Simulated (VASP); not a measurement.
# GaN: GW quasiparticle gap, part 3 of 3

Aim: the quasiparticle gap of GaN, and what it costs to get it. The cell is of the zinc-blende type, one of the forms listed for this formula. The start is a computed cell from the Materials Project.

VASP 6.6.1, plane waves and PAW; the level of theory is named at each step.

So far, quasiparticle gap on the mesh (eV): step 3 (G0W0, ENCUTGW 100, bands in the sums 56) 2.82; step 5 (G0W0, ENCUTGW 140, bands in the sums 88) 2.86; step 7 (G0W0, ENCUTGW 180, bands in the sums 128) 2.88.

### Step 9. G0W0, ENCUTGW 220, bands in the sums 176

This step: G0W0 on PBE; plane waves and PAW (Ga_d_GW, N_GW) (VASP 6.6.1).

ENCUTGW rises to 220 eV and the bands with it, to about the number of plane waves under that cutoff.

INCAR reads:

```
SYSTEM = GaN
PREC = Accurate
ENCUT = 450
ISMEAR = 0
SIGMA = 0.01
LREAL = .FALSE.
GGA = PE
NBANDS = 176
ALGO = EVGW0
NELMGW = 1
ENCUTGW = 220
NOMEGA = 48
PRECFOCK = Fast
NBANDSGW = 24
LWAVE = .FALSE.
LCHARG = .FALSE.
```

POSCAR reads:

```
GaN
1.0
    0.0000000000      2.2535006075      2.2535006075
    2.2535006075      0.0000000000      2.2535006075
    2.2535006075      2.2535006075      0.0000000000
Ga N
1 1
Direct
    0.0000000000      0.0000000000      0.0000000000
    0.7500000000      0.7500000000      0.7500000000
```

KPOINTS reads:

```
Automatic mesh
0
Gamma
6 6 6
0 0 0
```

PAW data sets: Ga_d_GW and N_GW (PBE family, release 64).

Started as:

```
$ mpirun -np 8 vasp_std
```

The log of the run:

```text
[banner, memory and clock lines left out]
running    8 mpi-ranks, on    1 nodes
[...]
[... a notice as in an earlier step ...]

|                                                                             |
|           W    W    AA    RRRRR   N    N  II  N    N   GGGG   !!!           |
|           W    W   A  A   R    R  NN   N  II  NN   N  G    G  !!!           |
|           W    W  A    A  R    R  N N  N  II  N N  N  G       !!!           |
|           W WW W  AAAAAA  RRRRR   N  N N  II  N  N N  G  GGG   !            |
|           WW  WW  A    A  R   R   N   NN  II  N   NN  G    G                |
|           W    W  A    A  R    R  N    N  II  N    N   GGGG   !!!           |
|                                                                             |
|     The default for ENCUTGWSOFT is different in this version of VASP.       |
|     please manually set ENCUTGWSOFT =220 in the INCAR file.                 |
|                                                                             |

[...]
total number of BLAS operations       3992.00 Gflops
NQ=  12   -0.3333    0.3333    0.0000,
|.........|.........|.........|.........|.........|.........|.........|.........
 performed      19342000 updates of chi_q(r,r)
 total number of BLAS operations       4421.59 Gflops
NQ=  13    0.5000    0.5000    0.0000,
|.........|.........|.........|.........|.........|.........|.........|.........
 performed      20379000 updates of chi_q(r,r)
 total number of BLAS operations       4672.98 Gflops
NQ=  14    0.5000    0.3333    0.1667,
|.........|.........|.........|.........|.........|.........|.........|.........
 performed      22717000 updates of chi_q(r,r)
 total number of BLAS operations       5220.11 Gflops
NQ=  15   -0.3333    0.3333    0.1667,
|.........|.........|.........|.........|.........|.........|.........|.........
 performed      24920000 updates of chi_q(r,r)
 total number of BLAS operations       5741.67 Gflops
NQ=  16   -0.3333    0.5000    0.1667,
|.........|.........|.........|.........|.........|.........|.........|.........
 performed      26743000 updates of chi_q(r,r)
 total number of BLAS operations       6173.26 Gflops
 resolving degeneracies of screened two electron integrals

 calculate QP shifts <psi_nk| G(iteration)W_0 |psi_nk>: iteration 1
 entering main loop
[key lines of the parts left out:]
E-fermi :   5.9591
```

Run time: 82 s. Hardware: 8 MPI ranks of Intel Xeon 6975P-C (Granite Rapids), shared host; peak memory 1.9 GiB; 11 min of CPU time.

Parts of OUTCAR (step 9):

```text
 QP shifts <psi_nk| G(iteration)W_0 |psi_nk>: iteration 1
 for sc-GW calculations column KS-energies equals QP-energies in previous step
 and V_xc(KS)=  KS-energies - (<T + V_ion + V_H > + <T+V_H+V_ion>^1  + <V_x>^1)
 k-point   1 :       0.0000    0.0000    0.0000
  band No.  KS-energies  QP-energies   sigma(KS)   V_xc(KS)     V^pw_x(r,r')   Z            occupation Imag(sigma)
    ...
      6      -8.0769     -10.8916     -25.6532     -21.8074     -35.1863       0.7319       2.0000       0.1481
      7       5.0978       4.3753     -18.6800     -17.7320     -21.3412       0.7621       2.0000       0.0399
      8       5.0978       4.3753     -18.6800     -17.7320     -21.3412       0.7621       2.0000       0.0399
      9       5.0978       4.3753     -18.6800     -17.7320     -21.3412       0.7621       2.0000       0.0399
     10       6.8203       7.2656     -12.7996     -13.3584      -9.0917       0.7968       0.0000      -0.0852
     11      15.3897      15.9824     -10.6813     -11.4287      -5.3700       0.7929       0.0000      -0.1332
     12      15.3897      15.9824     -10.6813     -11.4287      -5.3700       0.7929       0.0000      -0.1332
     13      15.3897      15.9824     -10.6813     -11.4287      -5.3700       0.7929       0.0000      -0.1332
    ...

[... 1 part as in an earlier step ...]

[... 2 further parts left out ...]
[key lines of the parts left out:]
E-fermi :   5.9591
```

The gap is now 2.890 eV, +7 meV against the GW run before. Spin-orbit coupling is left out.

### Step 10. Summary

This step: GW series: G0W0 on PBE; plane waves and PAW (VASP 6.6.1).

No new run; the numbers come from the runs before.

Numbers from this step:

* gap extrapolated to a complete basis: 2.924 eV
* direct gap extrapolated to a complete basis: 2.924 eV

Cost is wall time times ranks on a shared host, with the step that makes the empty bands. GW runs:

| level | bands | ENCUTGW (eV) | NOMEGA | k mesh | starting gap (eV) | quasiparticle gap (eV) | direct gap (eV) | cost (core minutes) |
| --- | --- | --- | --- | --- | --- | --- | --- | --- |
| G0W0 | 56 | 100 | 48 | 6x6x6 | 1.722 | 2.818 | 2.818 | 5.31 |
| G0W0 | 88 | 140 | 48 | 6x6x6 | 1.722 | 2.86 | 2.86 | 6.48 |
| G0W0 | 128 | 180 | 48 | 6x6x6 | 1.722 | 2.883 | 2.883 | 9.04 |
| G0W0 | 176 | 220 | 48 | 6x6x6 | 1.722 | 2.89 | 2.89 | 11.25 |

### Step 11. What came out

- G0W0 on PBE, 176 bands, ENCUTGW 220 eV, NOMEGA 48, mesh 6×6×6: 1.722 → 2.890 eV
- G0W0 on PBE, 56 bands, ENCUTGW 100 eV, NOMEGA 48, mesh 6×6×6: 1.722 → 2.818 eV
- gap at a complete basis (linear in ENCUTGW^-3/2): 2.92 eV

G0W0 gives a quasiparticle gap of 2.890 eV on the mesh, 1.17 eV over the PBE gap on the same mesh. The steps of the series move the gap by +42, +23, +7 meV; the last costs 1.2 times the one before. The last step lies within a tolerance of 30 meV, picked for this account, and the last two together move the gap by +30 meV. Extrapolated from the last three points to a complete basis, the gap is 2.92 eV, +34 meV from the dearest run. The extrapolation removes the error of the response basis alone, at this mesh, ENCUT and data set. In Ga_d_GW the d shell is in the valence without all the semicore s and p states of the same shell; those stay frozen in the core, and how far that moves the GW gap wasn't tested here. Spin-orbit coupling is left out; with Ga in the cell it can split or shift band edges, by an amount that depends on which atoms form them and isn't tested here. Not tabulated here, as repeats of values shown or as unfit to read for their mesh, reference level or band range: eps2 curves (empty bands); eps1 curves and static values (empty bands); gaps (empty bands).

### Going back to the frequency grid

The main run discussed here is from an earlier part, so its input isn't shown above.

One setting of the run of G0W0 on PBE for GaN with 128 bands and a gap of 2.883 eV needs a second look, although the log doesn't warn of it: the frequency grid. NOMEGA = 48 has to cover frequencies up to 215 eV, and near 10 eV its points are 0.63 eV apart. Unless CSHIFT is set, fewer frequencies also mean a wider broadening of the response, and a wide broadening shifts the quasiparticle levels.

The cure is more frequencies, with the end of the grid's dense part (OMEGAMAX) set by hand. CSHIFT is fixed as well, or the broadening would change with every grid. After a fresh ground state and empty bands, the GW step runs with these changes:

```diff
-NOMEGA = 48
+NOMEGA = 384
+MAXMEM = 1400
+OMEGAMAX = 30
+CSHIFT = 0.2
```

MAXMEM only caps each rank's memory. Started by `mpirun -np 8 vasp_std`, it gives these band edges in OUTCAR:

```text
 k-point   1 :       0.0000    0.0000    0.0000
  band No.  KS-energies  QP-energies   sigma(KS)   V_xc(KS)     V^pw_x(r,r')   Z            occupation Imag(sigma)
    ...
      9       5.0978       4.4799     -18.5452     -17.7321     -21.3413       0.7600       2.0000       0.0122
     10       6.8203       7.3295     -12.7159     -13.3584      -9.0917       0.7924       0.0000      -0.0492
```

All runs of the test:

| run | NOMEGA | OMEGAMAX (eV) | CSHIFT (eV) | spacing near 10 eV (eV) | gap (eV) | wall time |
| --- | --- | --- | --- | --- | --- | --- |
| first run | 48 | default | default | 0.63 | 2.883 | 65 s |
| the same again | 48 | default | default | 0.63 | 2.883 | 2.5 min |
| test | 192 | 30 | 0.4 | 0.30 | 2.867 | 2.7 min |
| test | 192 | 30 | 0.2 | 0.30 | 2.849 | 2.7 min |
| rerun | 384 | 30 | 0.2 | 0.15 | 2.850 | 2.9 min |

Doubling the grid from 192 to 384 points moves the gap by under 1 meV. Halving the broadening from 0.4 to 0.2 eV moves it by 18 meV. So the frequency integration is now good to about 0.02 eV. The first run was on 8 MPI ranks of Intel Xeon 6975P-C (Granite Rapids), shared host. The new runs used another build of VASP 6.6.1, on 8 MPI ranks of AMD EPYC (Zen 4) in a virtual machine, shared host.

Each of these GW runs was repeated in this way:

| run | first gap (eV) | rerun (eV) | change (eV) | NOMEGA | last doubling (eV) | wall time, on various hosts |
| --- | --- | --- | --- | --- | --- | --- |
| G0W0 on PBE, 56 bands, ENCUTGW 100 eV | 2.818 | 2.790 | -0.027 | 48 → 384 | +0.001 | 37 s (8 ranks) → 67 s (8 ranks) |
| G0W0 on PBE, 88 bands, ENCUTGW 140 eV | 2.860 | 2.831 | -0.029 | 48 → 384 | 0.000 | 46 s (8 ranks) → 79 s (8 ranks) |
| G0W0 on PBE, 128 bands, ENCUTGW 180 eV | 2.883 | 2.850 | -0.034 | 48 → 384 | 0.000 | 65 s (8 ranks) → 2.9 min (8 ranks) |
| G0W0 on PBE, 176 bands, ENCUTGW 220 eV (step 9) | 2.890 | 2.858 | -0.032 | 48 → 384 | 0.000 | 82 s (8 ranks) → 3.5 min (8 ranks) |

The coarse grids put every gap about 0.03 eV too high. The reruns' values replace them. Differences between these gaps change by up to 0.006 eV. The gap extrapolated in ENCUTGW^(-3/2) (from 3 runs) becomes 2.887 eV in place of 2.924 eV. Anything else that rests on VASP's first quasiparticle levels still carries the first grid's error. Convergence in the bands, the response cutoff and the k mesh is a separate matter, which this test doesn't settle.

[Lines on the potential files, build, host, timing and source positions are cut from VASP's logs without a mark.]

[Logs are printed without paths, hosts, clocks, repeated set-up lines and the standing remarks that a program may print on its own settings, such as how far it seeks lower states.]

[Hosts, paths, dates, database ids (printed as entryN), source tags and the programs' standing remarks are cut or masked in the printed files.]

[Pressures printed for these runs are not shown converged in the cutoff: they can be off by several GPa and have the wrong sign.]
